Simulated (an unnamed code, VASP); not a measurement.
# As: VASP beside the unnamed code, part 2 of 2

Wanted: the spread between two codes on one cell, functional and k mesh. The cell is taken from a series of runs on this material, whose earlier steps may have relaxed, scaled, displaced or heated it; both programs get it as it stands.

VASP 6.6.1 and the unnamed code.

So far: Starting point; VASP: zone-centre phonons, PBE, pair 1; the unnamed code: zone-centre phonons, PBE, pair 1.

**4. Comparison**

Known differences besides the potentials themselves: fixed occupations in the unnamed code, narrow Gaussian smearing in VASP; the unnamed code cuts the interaction across the vacuum, VASP repeats the sheet with a dipole correction (LDIPOL); the data sets hold 30 valence electrons in the unnamed code (on its PAW soft_1 files) and 10 in VASP; the cutoff is 420 eV in the unnamed code and 500 eV in VASP. Total energies have different zeros and are not compared.

Compared:

| quantity | unnamed code | VASP | difference |
| --- | --- | --- | --- |
| optical mode 1 (cm⁻¹) | 236.9 | 239.4 | -1.06 % |
| optical mode 2 (cm⁻¹) | 240.9 | 243.5 | -1.07 % |
| optical mode 3 (cm⁻¹) | 306.5 | 310.2 | -1.17 % |

Modes are paired by rising frequency, not by their patterns, so a pair may set unlike modes beside each other; they are those without the splitting of longitudinal modes. Where the cell holds vacuum, a pressure given here is an average over it and none of the material.

**5. VASP: zone-centre phonons, PBE, pair 2**

Second derivatives magnify differences that forces hide, and they need a tight electronic threshold.

The input, INCAR:

```
SYSTEM = As
PREC = Accurate
ENCUT = 500
EDIFF = 1E-08
NELM = 120
ISMEAR = 0
SIGMA = 0.01
LREAL = .FALSE.
ALGO = Normal
GGA = PE
NBANDS = 11
LORBIT = 11
LWAVE = .FALSE.
LCHARG = .FALSE.
ISIF = 2
LDIPOL = .TRUE.
IDIPOL = 3
DIPOL = 0.5 0.5 0.376
LVHAR = .TRUE.
IBRION = 8
LASPH = .TRUE.
GGA_COMPAT = .FALSE.
EFERMI = MIDGAP
NELMDL = -8
KPAR = 2
```

The input, POSCAR:

```
As
1.0
    3.6062387400      0.0000000000      0.0000000000
   -1.8031193700      3.0606324737      0.0000000000
    0.0000000000      0.0000000000     26.5800000000
As
2
Direct
    0.3325995706      0.6651991412      0.4025656347
    0.6674004294      0.3348008588      0.3498798130
```

The input, KPOINTS:

```
Automatic mesh
0
Gamma
9 9 1
0 0 0
```

Potentials, in the order of the species: As (PBE family, release 64).

Launch:

```
$ mpirun -np 2 vasp_std
```

Numbers of over 12 decimals in the logs are rounded to 6 here.

The log of the run:

```text
[... set-up lines as in an earlier step ...]
 entering main loop
       N       E                     dE             d eps       ncg     rms          rms(c)
DAV:   1     0.627577512900E+02    0.62758E+02   -0.27375E+03   550   0.559E+02
DAV:   2    -0.293811550916E+01   -0.65696E+02   -0.59918E+02   846   0.906E+01
DAV:   3    -0.931644630638E+01   -0.63783E+01   -0.63646E+01   850   0.397E+01
DAV:   4    -0.938666295637E+01   -0.70217E-01   -0.70200E-01   786   0.486E+00
[...]
DAV:  24    -0.932286665260E+01   -0.61820E-07   -0.17666E-10   669   0.566E-05    0.947E-06
DAV:  25    -0.932286666576E+01   -0.13151E-07    0.43803E-10   626   0.218E-05    0.389E-06
DAV:  26    -0.932286667091E+01   -0.51568E-08    0.48267E-10   522   0.126E-05
   1 F= -.93228667E+01 E0= -.93228667E+01  d E =0.000000E+00
 Linear response reoptimize wavefunctions to high precision
DAV:   1    -0.932286667140E+01   -0.49243E-09    0.50444E-10   719   0.404E-06
DAV:   2    -0.932286667144E+01   -0.36152E-10    0.51086E-10   420   0.480E-07
 Linear response DOF=           3
 Linear response progress:
[...]
RMM:   9    -0.372887077825E-01   -0.29369E-07   -0.20590E-10  1061   0.557E-05    0.986E-06
RMM:  10    -0.372886867296E-01    0.21053E-07   -0.29307E-10  1063   0.247E-05    0.202E-06
RMM:  11    -0.372886902128E-01   -0.34832E-08   -0.59010E-10  1033   0.552E-06    0.515E-07
 first order change of Fermi-energy  -0.89828E+00
 force on displaced ion       1 direction 2 :   0.000  -8.166   0.189
 Linear response progress:
  Degree of freedom:   3/  3
       N       E                     dE             d eps       ncg     rms          rms(c)
RMM:   1    -0.635462425094E-01   -0.63546E-01    0.26394E-02  1302   0.937E-01
RMM:   2    -0.623611621942E-01    0.11851E-02   -0.11869E-03  1013   0.206E-01    0.146E-01
RMM:   3    -0.602238709664E-01    0.21373E-02   -0.36499E-03  1015   0.190E-01    0.877E-02
RMM:   4    -0.598163294842E-01    0.40754E-03   -0.18351E-04   979   0.632E-02    0.449E-02
[...]
RMM:  21    -0.600066191216E-01   -0.23518E-07    0.67282E-09   931   0.252E-06    0.705E-07
RMM:  22    -0.600066410407E-01   -0.21919E-07   -0.22807E-09   926   0.326E-06    0.297E-07
RMM:  23    -0.600066403740E-01    0.66662E-09   -0.27980E-09   829   0.190E-06    0.235E-07
 first order change of Fermi-energy   0.32625E+01
 force on displaced ion       1 direction 3 :   0.000   0.186 -13.246
 Linear response finished
```

Parts of OUTCAR (step 5):

```text
  Total        0.2172466      0.8358644      0.1196305      0.0000000     -0.0029885      0.0000000
  in kB        1.1864320      4.5648425      0.6533288      0.0000000     -0.0163208      0.0000000
  external PRESSURE =       2.1348678 kB  Pullay stress =       0.0000000 kB

 POSITION                                       TOTAL-FORCE (eV/Angst)
 -----------------------------------------------------------------------------------
      0.00000      2.03593     10.70019         0.000000     -0.002069      0.086913
      1.80312      1.02470      9.29981        -0.000000      0.002069     -0.086913
 -----------------------------------------------------------------------------------
    total drift:                               -0.000000      0.000000     -0.000000

[... 1 part as in an earlier step ...]

[... 1 further part left out ...]
```

**6. The unnamed code: zone-centre phonons, PBE, pair 2**

The same cell, functional and mesh now go to the unnamed code, which takes its cutoff from its data sets.

The cell is taken from a series of runs on this material, whose earlier steps may have relaxed, scaled, displaced or heated it; both programs get it as it stands.

The input, input.yaml:

```yaml
crystal:
  lattice:
    - [3.60623874, 0.0, 0.0]
    - [-1.80311937, 3.0606324737, 0.0]
    - [0.0, 0.0, 26.58]
  atoms:
    - { symbol: As, position: [0.3325995706, 0.6651991412, 0.4025656347] }
    - { symbol: As, position: [0.6674004294, 0.3348008588, 0.349879813] }
  periodic: [true, true, false]
kpoints:
  mp_grid: { grid: [9, 9, 1] }
hamiltonian:
  xc: pbe
  pseudopotentials: { kind: paw, paw: { folder: soft_1 } }
scf:
  occupations: { method: fixed }
output:
  eigenvalues: true
phonons:
  method: dfpt
```

Launch:

```
$ dft run input.yaml --threads 4 --pin off --max-ram 16384MiB --backend cpu --events-out ev --progress --plain --runs-dir out
```

The log of the run:

```text
[...]
Crystal: 2 atoms, lattice volume = 293.373 Å³
Basis set: ecut = 420 eV, 5661 PW (Γ), exchange–correlation on 60×60×360 points (8 copies of the dense FFT grid, shifted against one another)
Bands: 19, of which v1, the nominal top of the filled ones, is band 15 counted from 1 (14 counted from 0)
Symmetry: 4 space group operations
[...]
k-point 24: bands = [... 11 lower, -13.5731, -8.6398, -8.5736, -6.1516, -2.3639, -2.1517, -0.2517, 1.6081]
  ° read free of the cell's end (the report's vacuum.weakly_bound_levels)
[...]
ASR residual: 1.204e-4 → 0.000e0 eV/Å²; symmetrization residual: 5.491e-6 eV/Å²
[...]
ASR residual per site (eV/Å²): 1.18e-4 1.20e-4
  Γ frequencies (cm⁻¹): 0.00 0.00 0.00 236.95 240.82 306.54
[...]
[key lines of the parts left out:]
SCF converged after 8 iterations
Free energy (F): -9712.272259 eV
Fermi energy:    -5.154974 eV
```

The job ended after 20 s (4 threads of Intel Xeon Platinum 8488C (Sapphire Rapids), shared host; peak memory 1 GiB).

**7. Differences**

What differs besides the data sets and the points named for the pairs above, as far as they apply: the data sets hold 30 valence electrons in the unnamed code (on its PAW soft_1 files) and 10 in VASP. Total energies have different zeros and are not compared.

The two programs side by side:

| quantity | unnamed code | VASP | difference |
| --- | --- | --- | --- |
| optical mode 1 (cm⁻¹) | 236.9 | 239.5 | -1.09 % |
| optical mode 2 (cm⁻¹) | 240.8 | 243.4 | -1.04 % |
| optical mode 3 (cm⁻¹) | 306.5 | 310.2 | -1.17 % |

Modes are paired by rising frequency, not by their patterns, so a pair may set unlike modes beside each other; they are those without the splitting of longitudinal modes. Where the cell holds vacuum, a pressure given here is an average over it and none of the material.

**8. VASP: zone-centre phonons, PBE, pair 3**

Second derivatives magnify differences that forces hide, and they need a tight electronic threshold.

INCAR is that of step 5.

The input, POSCAR:

```
As
1.0
    3.5701763526      0.0000000000      0.0000000000
   -1.7850881763      3.1230943609      0.0000000000
    0.0000000000      0.0000000000     26.5800000000
As
2
Direct
    0.3336683805      0.6673367610      0.4024743429
    0.6663316195      0.3326632390      0.3499711048
```

KPOINTS is that of step 5.

Launch:

```
$ mpirun -np 2 vasp_std
```

The log of the run:

```text
[... set-up lines as in an earlier step ...]
 entering main loop
       N       E                     dE             d eps       ncg     rms          rms(c)
DAV:   1     0.646035436531E+02    0.64604E+02   -0.26696E+03   550   0.556E+02
DAV:   2    -0.238410941587E+01   -0.66988E+02   -0.59388E+02   855   0.933E+01
DAV:   3    -0.931476076391E+01   -0.69307E+01   -0.69155E+01   831   0.410E+01
DAV:   4    -0.939095093064E+01   -0.76190E-01   -0.76161E-01   781   0.524E+00
[...]
DAV:  24    -0.932893707614E+01   -0.56682E-07   -0.10594E-10   694   0.551E-05    0.883E-06
DAV:  25    -0.932893708688E+01   -0.10739E-07    0.46609E-10   595   0.192E-05    0.514E-06
DAV:  26    -0.932893709155E+01   -0.46744E-08    0.51089E-10   523   0.116E-05
   1 F= -.93289371E+01 E0= -.93289371E+01  d E =0.000000E+00
 Linear response reoptimize wavefunctions to high precision
DAV:   1    -0.932893709185E+01   -0.29155E-09    0.52259E-10   676   0.330E-06
DAV:   2    -0.932893709184E+01    0.52296E-11    0.52391E-10   413   0.574E-07
 Linear response DOF=           3
 Linear response progress:
[...]
RMM:   9    -0.376282688228E-01   -0.31419E-07   -0.76661E-10  1067   0.521E-05    0.108E-05
RMM:  10    -0.376282448116E-01    0.24011E-07   -0.36621E-10  1059   0.276E-05    0.212E-06
RMM:  11    -0.376282479287E-01   -0.31170E-08   -0.39509E-10  1027   0.581E-06    0.659E-07
 first order change of Fermi-energy   0.12952E+01
 force on displaced ion       1 direction 2 :  -0.000  -7.859  -0.088
 Linear response progress:
  Degree of freedom:   3/  3
       N       E                     dE             d eps       ncg     rms          rms(c)
RMM:   1    -0.632258120651E-01   -0.63226E-01    0.26287E-02  1297   0.936E-01
RMM:   2    -0.620590943059E-01    0.11667E-02   -0.11788E-03  1013   0.205E-01    0.146E-01
RMM:   3    -0.599405286530E-01    0.21186E-02   -0.36212E-03  1014   0.189E-01    0.869E-02
RMM:   4    -0.595372599318E-01    0.40327E-03   -0.18094E-04   979   0.628E-02    0.444E-02
[...]
RMM:  21    -0.597220896438E-01   -0.22893E-07    0.35776E-09   880   0.177E-06    0.666E-07
RMM:  22    -0.597221114192E-01   -0.21775E-07   -0.91919E-11   911   0.263E-06    0.295E-07
RMM:  23    -0.597221107037E-01    0.71557E-09    0.74491E-11   760   0.100E-06    0.203E-07
 first order change of Fermi-energy   0.32021E+01
 force on displaced ion       1 direction 3 :   0.000  -0.091 -13.078
 Linear response finished
```

Hardware: 2 MPI ranks of Intel Xeon Platinum 8488C (Sapphire Rapids), shared host.

Parts of OUTCAR (step 8):

```text
  Total        0.4498012      0.1372085      0.1163148      0.0000000      0.0014580      0.0000000
  in kB        2.4316520      0.7417576      0.6288049      0.0000000      0.0078820      0.0000000
  external PRESSURE =       1.2674048 kB  Pullay stress =       0.0000000 kB

 POSITION                                       TOTAL-FORCE (eV/Angst)
 -----------------------------------------------------------------------------------
      0.00000      2.08416     10.69777        -0.000000      0.001116      0.084816
      1.78509      1.03894      9.30223         0.000000     -0.001116     -0.084816
 -----------------------------------------------------------------------------------
    total drift:                               -0.000000     -0.000000     -0.000000

[... 1 part as in an earlier step ...]

[... 1 further part left out ...]
```

**9. The unnamed code: zone-centre phonons, PBE, pair 3**

The same cell, functional and mesh now go to the unnamed code, which takes its cutoff from its data sets.

The cell is taken from a series of runs on this material, whose earlier steps may have relaxed, scaled, displaced or heated it; both programs get it as it stands.

input.yaml, the sections that differ from step 6:

```yaml
crystal:
  lattice:
    - [3.5701763526, 0.0, 0.0]
    - [-1.7850881763, 3.1230943609, 0.0]
    - [0.0, 0.0, 26.58]
  atoms:
    - { symbol: As, position: [0.3336683805, 0.667336761, 0.4024743429] }
    - { symbol: As, position: [0.6663316195, 0.332663239, 0.3499711048] }
  periodic: [true, true, false]
# kpoints, hamiltonian, scf, output, phonons: as in step 6
```

Launch:

```
$ dft run input.yaml --threads 4 --pin off --max-ram 16384MiB --backend cpu --events-out ev --progress --plain --runs-dir out
```

The log of the run:

```text
[...]
Crystal: 2 atoms, lattice volume = 296.367 Å³
Basis set: ecut = 420 eV, 5707 PW (Γ), exchange–correlation on 60×60×360 points (8 copies of the dense FFT grid, shifted against one another)
Bands: 19, of which v1, the nominal top of the filled ones, is band 15 counted from 1 (14 counted from 0)
Symmetry: 4 space group operations
[...]
k-point 24: bands = [... 11 lower, -13.6003, -8.6608, -8.5493, -6.1260, -2.3627, -2.2059, -0.5264, 1.6469]
  ° read free of the cell's end (the report's vacuum.weakly_bound_levels)
[...]
ASR residual: 1.249e-4 → 0.000e0 eV/Å²; symmetrization residual: 2.603e-6 eV/Å²
[...]
ASR residual per site (eV/Å²): 1.25e-4 1.24e-4
  Γ frequencies (cm⁻¹): 0.00 0.00 0.00 236.31 238.35 304.60
[...]
[key lines of the parts left out:]
SCF converged after 8 iterations
Free energy (F): -9712.277997 eV
Fermi energy:    -5.263368 eV
```

Elapsed: 17 s, on 4 threads of Intel Xeon Platinum 8488C (Sapphire Rapids), shared host; peak memory 1 GiB.

**10. Side by side**

What differs besides the data sets and the points named for the pairs above, as far as they apply: the data sets hold 30 valence electrons in the unnamed code (on its PAW soft_1 files) and 10 in VASP. Total energies have different zeros and are not compared.

Both answers:

| quantity | unnamed code | VASP | difference |
| --- | --- | --- | --- |
| optical mode 1 (cm⁻¹) | 236.3 | 238.8 | -1.06 % |
| optical mode 2 (cm⁻¹) | 238.3 | 241.0 | -1.09 % |
| optical mode 3 (cm⁻¹) | 304.6 | 308.1 | -1.15 % |

Modes are paired by rising frequency, not by their patterns, so a pair may set unlike modes beside each other; they are those without the splitting of longitudinal modes. Where the cell holds vacuum, a pressure given here is an average over it and none of the material.

**11. What came out**

- r.m.s. difference of the optical zone-centre modes, each program's sorted by frequency (zone-centre phonons, PBE, pair 1): 3.0 cm⁻¹
- difference in optical mode 3 (zone-centre phonons, PBE, pair 1): -1.2 %
- r.m.s. difference of the optical zone-centre modes, each program's sorted by frequency (zone-centre phonons, PBE, pair 2): 3.0 cm⁻¹
- difference in optical mode 3 (zone-centre phonons, PBE, pair 2): -1.2 %
- r.m.s. difference of the optical zone-centre modes, each program's sorted by frequency (zone-centre phonons, PBE, pair 3): 2.9 cm⁻¹
- difference in optical mode 3 (zone-centre phonons, PBE, pair 3): -1.1 %

What this shows: The r.m.s. difference of the optical zone-centre modes, each program's sorted by frequency is 3.0 cm⁻¹ (zone-centre phonons, PBE, pair 1). The data sets hold unlike numbers of valence electrons (30 in the unnamed code and 10 in VASP), so part of the differences may come from the potentials. Among the rows given in per cent, the largest difference of the zone-centre phonons, PBE, pair 1 pair is in optical mode 3, -1.2 %. Among the rows given in per cent, the largest difference of the zone-centre phonons, PBE, pair 2 pair is in optical mode 3, -1.2 %. Among the rows given in per cent, the largest difference of the zone-centre phonons, PBE, pair 3 pair is in optical mode 3, -1.1 %. 2 further pairs of this series are not shown here. How closely two codes agree says nothing of how well the functional describes the real material.

**Rerun: the dipole correction in a response run**

The input of VASP's phonon run in step 8 combines linear response (IBRION = 8) with the dipole correction (LDIPOL). VASP doesn't warn of that, but in this version the combination can spoil the modes that move atoms along the normal.

The rerun leaves the dipole correction out. Changes to INCAR:

```diff
-LDIPOL = .TRUE.
-IDIPOL = 3
-DIPOL = 0.5 0.5 0.376
-LVHAR = .TRUE.
-KPAR = 2
+KPAR = 4
```

KPAR shares the k points among the ranks. The runs of the test:

| run | LDIPOL |
| --- | --- |
| first run | on |
| rerun | off |
| finite displacements | on |

The modes in cm⁻¹, with imaginary ones negative and each column sorted, so that a row need not be the same vibration throughout:

| no. | first run | rerun | finite displacements | unnamed code, unchanged |
| --- | --- | --- | --- | --- |
| 1 | 0.0 | 0.0 | 0.0 | 0.0 |
| 2 | 0.0 | 0.0 | 0.0 | 0.0 |
| 3 | 0.0 | 0.0 | 0.0 | 0.0 |
| 4 | 238.8 | 238.8 | 238.8 | 236.3 |
| 5 | 241.0 | 241.0 | 240.8 | 238.3 |
| 6 | 308.1 | 308.0 | 308.0 | 304.6 |

Finite displacements (IBRION = 6) are an independent check, and do work with the dipole correction. Row by row, the rerun and that check differ by at most 0.2 cm⁻¹. The first run was on 2 MPI ranks of Intel Xeon Platinum 8488C (Sapphire Rapids), shared host. The new runs used another build of VASP 6.6.1, on 4 MPI ranks of AMD EPYC (Zen 3) in a virtual machine, shared host.

Other runs of this study shared this setting, and were rerun too (modes are numbered from the lowest):

| run | quantity | first | rerun |
| --- | --- | --- | --- |
| PBE phonon run, first cell vector 3.534 Å | mode 4 (cm⁻¹) | 239.4 | 239.4 |
|  | mode 5 (cm⁻¹) | 243.5 | 243.5 |
| PBE phonon run, first cell vector 3.606 Å (step 5) | mode 4 (cm⁻¹) | 239.5 | 239.5 |
|  | mode 5 (cm⁻¹) | 243.4 | 243.4 |

Row by row, the first run and the rerun differ by at most 0.2 cm⁻¹. Row by row, the rerun and the unnamed code differ by at most 3.5 cm⁻¹. The other numbers above are still those of the first settings.

[Lines on the potential files, build, host, timing and source positions are cut from VASP's logs without a mark.]

[Logs are printed without paths, hosts, clocks, repeated set-up lines and the standing remarks that a program may print on its own settings, such as how far it seeks lower states.]

[Hosts, paths, dates, database ids (printed as entryN), source tags and the programs' standing remarks are cut or masked in the printed files.]

[VASP runs that did not converge can be left out without a line of their own.]
